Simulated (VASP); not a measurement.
Wanted: the native input for a VASP 6.6.1 run.

| Quantity | Value |
| --- | --- |
| Task | single point |
| Functional | PBE |
| Potentials or basis | VASP PAW PBE potentials, release 64 (Cs_sv, Al, Ga_d, C_h, N_h) |
| Cutoff | 1330 eV |
| k mesh | 4 × 4 × 4 |
| Occupations | gaussian, width 0.1 eV |
| Spin | no spin polarisation |
| Dipole correction | no |
| Further INCAR settings | LREAL = Auto; ALGO = Normal; EDIFF = 1e-06; NBANDS = 58 |

The structure of Cs2AlGaC6N6 lies in POSCAR:

```
Cs2AlGaC6N6
1.0
    0.0000000000      5.0285000000      5.0285000000
    5.0285000000      0.0000000000      5.0285000000
    5.0285000000      5.0285000000      0.0000000000
Cs Al Ga C N
2 1 1 6 6
Direct
    0.2500000000      0.2500000000      0.2500000000
    0.7500000000      0.7500000000      0.7500000000
    0.5000000000      0.5000000000      0.5000000000
    0.0000000000      0.0000000000      0.0000000000
    0.8114745900      0.1885254100      0.1885254100
    0.1885254100      0.8114745900      0.1885254100
    0.1885254100      0.1885254100      0.8114745900
    0.1885254100      0.8114745900      0.8114745900
    0.8114745900      0.1885254100      0.8114745900
    0.8114745900      0.8114745900      0.1885254100
    0.6951377200      0.3048622800      0.3048622800
    0.3048622800      0.6951377200      0.3048622800
    0.3048622800      0.3048622800      0.6951377200
    0.3048622800      0.6951377200      0.6951377200
    0.6951377200      0.3048622800      0.6951377200
    0.6951377200      0.6951377200      0.3048622800
```

These files were run (other wordings do the same):

INCAR

```
SYSTEM = Cs2AlGaC6N6
PREC = Accurate
ENCUT = 1330
EDIFF = 1E-6
ISMEAR = 0
SIGMA = 0.1
LREAL = Auto
LASPH = .True.
NELM = 120
ALGO = Normal
ISIF = 2
LWAVE = .False.
LCHARG = .False.
GGA = PE
NBANDS = 58
GGA_COMPAT = .False.
```

KPOINTS

```
Automatic mesh
0
Gamma
  4 4 4
  0 0 0
```

Potentials or basis: VASP PAW PBE potentials, release 64 (Cs_sv, Al, Ga_d, C_h, N_h).

Run with:

```console
$ cat potpaw_PBE.64/Cs_sv/POTCAR potpaw_PBE.64/Al/POTCAR potpaw_PBE.64/Ga_d/POTCAR potpaw_PBE.64/C_h/POTCAR potpaw_PBE.64/N_h/POTCAR > POTCAR
$ mpirun -np 1 vasp_std > vasp.out
```

Results of the run:

The pressure is 12.6 GPa and the largest force is 2.332 eV/Å. The band gap on the k mesh is zero (bands 44 and 45 overlap by 0.76 eV).

Caveat: the cell stands under pressure; spin-orbit coupling is left out, which moves the levels of the heavy elements; forces of over 1 eV/Å act on the atoms, so gaps and moduli don't describe the material at rest.

Run time: 21 min on 1 thread of Intel(R) Xeon(R) Platinum 8259CL CPU @ 2.50GHz (Skylake/Cascade Lake) (shared host), peak memory 1.4 GiB.

A second look at the settings:

There is a fault in the input of the VASP run above. LREAL = Auto evaluates the projectors on a real-space grid. That approximation is meant to save time in large cells, and LREAL = .FALSE. avoids its error.

The run was repeated with this line in the INCAR, and nothing else changed:

```
LREAL = .FALSE.
```

|  | first run | second run |
| --- | --- | --- |
| energy per atom, σ → 0 (eV) | -6.9135 | -6.9113 |
| pressure (GPa) | 12.60 | 12.86 |
| largest force on an atom (eV/Å) | 2.332 | 2.329 |

With the change the pressure rises by 0.26 GPa and the energy per atom rises by 0.0022 eV. As far as this setting goes, the second run's values are the better ones. The other settings and the input cell are as before, and weren't tested.

Both runs used VASP 6.6.1, the later one in a build with local bug fixes that don't change this comparison. The second took 11 min on one core of an Intel Xeon 6975P-C, on a shared host.
